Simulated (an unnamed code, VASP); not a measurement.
# One calculation of Si5F, two programs

File INCAR:

```
SYSTEM = Si5F
ALGO = Normal
EDIFF = 1E-6
EDIFFG = -0.01
ENCUT = 600
GGA = PE
IBRION = 2
ISIF = 3
ISMEAR = 0
LASPH = .TRUE.
LCHARG = .FALSE.
LREAL = .FALSE.
LWAVE = .FALSE.
NELM = 60
NSW = 100
PREC = Accurate
SIGMA = 0.1
```

Contents of KPOINTS:

```
k-points
0
G
  12 12 4
  0 0 0
```

POSCAR

```
Si5F
1.0
    2.8814331481      0.0000000000      0.0000000000
   -1.4407165741      2.4953943056      0.0000000000
    0.0000000000      0.0000000000     11.8365450491
Si F
5 1
Direct
    0.6666666667      0.3333333333      0.8384556192
    0.3333333333      0.6666666667      0.6660640215
    0.6666666667      0.3333333333      0.5000000000
    0.3333333333      0.6666666667      0.3339359785
    0.6666666667      0.3333333333      0.1615443808
    0.3333333333      0.6666666667      0.0000000000
```

Input for the unnamed code:

```yaml
crystal:
  lattice:
    - [2.8814331481, 0.0, 0.0]
    - [-1.4407165741, 2.4953943056, 0.0]
    - [0.0, 0.0, 11.8365450491]
  atoms:
    - { symbol: Si, position: [0.6666666667, 0.3333333333, 0.8384556192] }
    - { symbol: Si, position: [0.3333333333, 0.6666666667, 0.6660640215] }
    - { symbol: Si, position: [0.6666666667, 0.3333333333, 0.5] }
    - { symbol: Si, position: [0.3333333333, 0.6666666667, 0.3339359785] }
    - { symbol: Si, position: [0.6666666667, 0.3333333333, 0.1615443808] }
    - { symbol: F, position: [0.3333333333, 0.6666666667, 0.0] }
basis:
  ecutwfc: 420
kpoints:
  mp_grid: { grid: [12, 12, 4] }
hamiltonian:
  xc: pbe
scf:
  occupations: { method: gaussian, width: 0.1 }
output:
  forces: true
  stress: true
  eigenvalues: true
relax:
  adjacent_minimum: "off"
  f_tol: 0.01
  max_steps: 80
  cell: { stress_tol: 0.05 }
```

Change from the starting cell: species swapped into the CeMg5 type (P-6m2, No. 187).

Alike in both runs: task relaxation of cell and atoms; functional PBE; k mesh 12 × 12 × 4; occupations gaussian, width 0.1 eV; no spin polarisation.

|  | VASP | unnamed code |
| --- | --- | --- |
| version | VASP 6.6.1 | unnamed code |
| potentials or method | VASP PAW PBE potentials, release 64 (Si, F), cutoff 600 eV | scalar-relativistic, plane waves, PAW |
| valence electrons in the cell | 27 | 27 |

The unnamed code gave:

```
gap on the k mesh at the Fermi level, each at its own relaxed structure (eV) : none
relaxed volume (Å³/atom)                                                     : 13.67
relaxed cell length with the largest relative difference (Å)                 : 13.295
```

**Question.** What did VASP give for the same quantities?

**Answer.** gap on the k mesh at the Fermi level, each at its own relaxed structure (eV): none; relaxed volume (Å³/atom): 13.57; relaxed cell length with the largest relative difference (Å): 13.226.

A gap of «none» marks a metal or a gap that the smearing closes.

Noted on VASP's run: too few bands were computed for a metal, which may touch its energy and stress.

Run times:

- unnamed code: 111 s of wall time on 1 thread of an Intel Xeon Platinum 8488C (Sapphire Rapids), started by `dft run input.yaml --threads 1 --pin off --max-ram 2560MiB --backend cpu --events-out ev --progress --plain --runs-dir out`.

Each time is that of a single run on a shared host, so it is rough. The unnamed code's time covers its whole relaxation, of 17 steps. The unnamed code was a development build.

A closer look at the VASP input:

There is a warning in the output of the VASP run above:

```
Your highest band is occupied at some k-points! Unless you are
performing a calculation for an insulator or semiconductor, without
unoccupied bands, you have included TOO FEW BANDS!! Please increase
the parameter NBANDS in file INCAR to ensure that the highest band
is unoccupied at all k-points. It is always recommended to include
a few unoccupied bands to accelerate the convergence of
molecular-dynamics runs (even for insulators or semiconductors),
since the presence of unoccupied bands improves wavefunction
prediction and helps to suppress 'band-crossings'.
```

With 17 bands the highest one wasn't always empty. A run without an empty band can't tell whether further states should be occupied, and if they should, its results are off.

So the calculation was run again with this line in the INCAR, and nothing else changed:

```
NBANDS = 24
```

The warning no longer appears.

|  | first run | second run |
| --- | --- | --- |
| energy per atom, σ → 0 (eV) | -4.7051 | -4.7094 |
| relaxed volume per atom (Å³) | 13.57 | 13.64 |
| relaxed length of the third cell vector (Å) | 13.226 | 13.294 |

With the change the energy per atom falls by 0.0043 eV. As far as this setting goes, the second run's values are the better ones. But the second run ends far from its input cell, whose plane waves it kept, so it should be relaxed again from there. The other settings and the input cell are as before, and weren't tested.

Both runs used VASP 6.6.1, the later one in a build with local bug fixes that don't change this comparison.
